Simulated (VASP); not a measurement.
Set up this calculation in VASP 6.6.1, as the native input.

```
Task                   : relaxation of cell and atoms
Functional             : PBE
Potentials or basis    : VASP PAW PBE potentials, release 64 (Sr_sv, O_h)
Cutoff                 : 1340 eV
k mesh                 : 4 × 4 × 4
Occupations            : gaussian, width 0.1 eV
Spin                   : no spin polarisation
Dipole correction      : no
Further INCAR settings : ALGO = Normal; EDIFF = 1e-07; IBRION = 2; EDIFFG = -0.04; NSW = 90; ISIF = 3
```

The structure of Sr3O2 lies in POSCAR:

```
Sr3O2
1.0
    4.2305399700      0.0000000000      0.0000000000
    0.0000000000      4.2305399700      0.0000000000
    0.0000000000      0.0000000000      4.2305399700
Sr O
3 2
Direct
    0.0000000000      0.5000000000      0.5000000000
    0.5000000000      0.0000000000      0.5000000000
    0.5000000000      0.5000000000      0.0000000000
    0.5000000000      0.5000000000      0.5000000000
    0.0000000000      0.0000000000      0.0000000000
```

The cell was generated, and may not be a known phase.

One way to write it, as run:

INCAR

```
  PREC = Accurate
  ENCUT = 1340
  EDIFF = 1E-7
  ISMEAR = 0
  SIGMA = 0.1
  LREAL = F
  LASPH = T
  NELM = 120
  ALGO = Normal
  ISIF = 3
  LWAVE = F
  LCHARG = F
  GGA = PE
  IBRION = 2
  NSW = 90
  EDIFFG = -0.04
  GGA_COMPAT = F
  NELMIN = 4
```

KPOINTS

```
regular mesh
0
Gamma
  4 4 4
```

Potentials or basis: VASP PAW PBE potentials, release 64 (Sr_sv, O_h).

Command:

```sh
$ cat potpaw_PBE.64/Sr_sv/POTCAR potpaw_PBE.64/O_h/POTCAR > POTCAR
$ mpirun -np 1 vasp_std > vasp.out
```

Results of the run:

```
Relaxed volume                        : 25.62 Å³/atom
Relaxed cell                          : a = 5.041 Å, b = 5.041 Å, c = 5.041 Å, α = 90.00°, β = 90.00°, γ = 90.00°
Space group after relaxing (to 0.1 Å) : Pm-3m (No. 221)
Energy gained by relaxing             : 1148.0 meV/atom
Ionic steps                           : 4
Pressure after relaxing               : -0.1 GPa
```

Caveat: the k points lie up to 0.31 Å⁻¹ apart in the final cell; the volume moved by over 15 % at a fixed basis, so the end points are rough; the highest band isn't always empty, so the run may have too few bands.

Wall time 7.5 min on 1 thread of Intel(R) Xeon(R) Platinum 8259CL CPU @ 2.50GHz (Skylake/Cascade Lake), on a shared host, peak memory 0.46 GiB.

A closer look at the VASP input:

There is a warning in the output of the VASP run above:

```
Your highest band is occupied at some k-points! Unless you are
performing a calculation for an insulator or semiconductor, without
unoccupied bands, you have included TOO FEW BANDS!! Please increase
the parameter NBANDS in file INCAR to ensure that the highest band
is unoccupied at all k-points. It is always recommended to include
a few unoccupied bands to accelerate the convergence of
molecular-dynamics runs (even for insulators or semiconductors),
since the presence of unoccupied bands improves wavefunction
prediction and helps to suppress 'band-crossings'.
```

With 25 bands the highest one wasn't always empty. A run without an empty band can't tell whether further states should be occupied, and if they should, its results are off.

So the calculation was run again with this line in the INCAR, and nothing else changed:

```
NBANDS = 35
```

The warning no longer appears.

|  | first run | second run |
| --- | --- | --- |
| relaxed volume per atom (Å³) | 25.62 | 25.56 |
| relaxed length of the first cell vector (Å) | 5.041 | 5.037 |

Here the values hardly move, which could only be known by checking.

Both runs used VASP 6.6.1, the later one in a build with local bug fixes. The second took 7.3 min on one core of an Intel Xeon Platinum 8259CL, on a shared host.
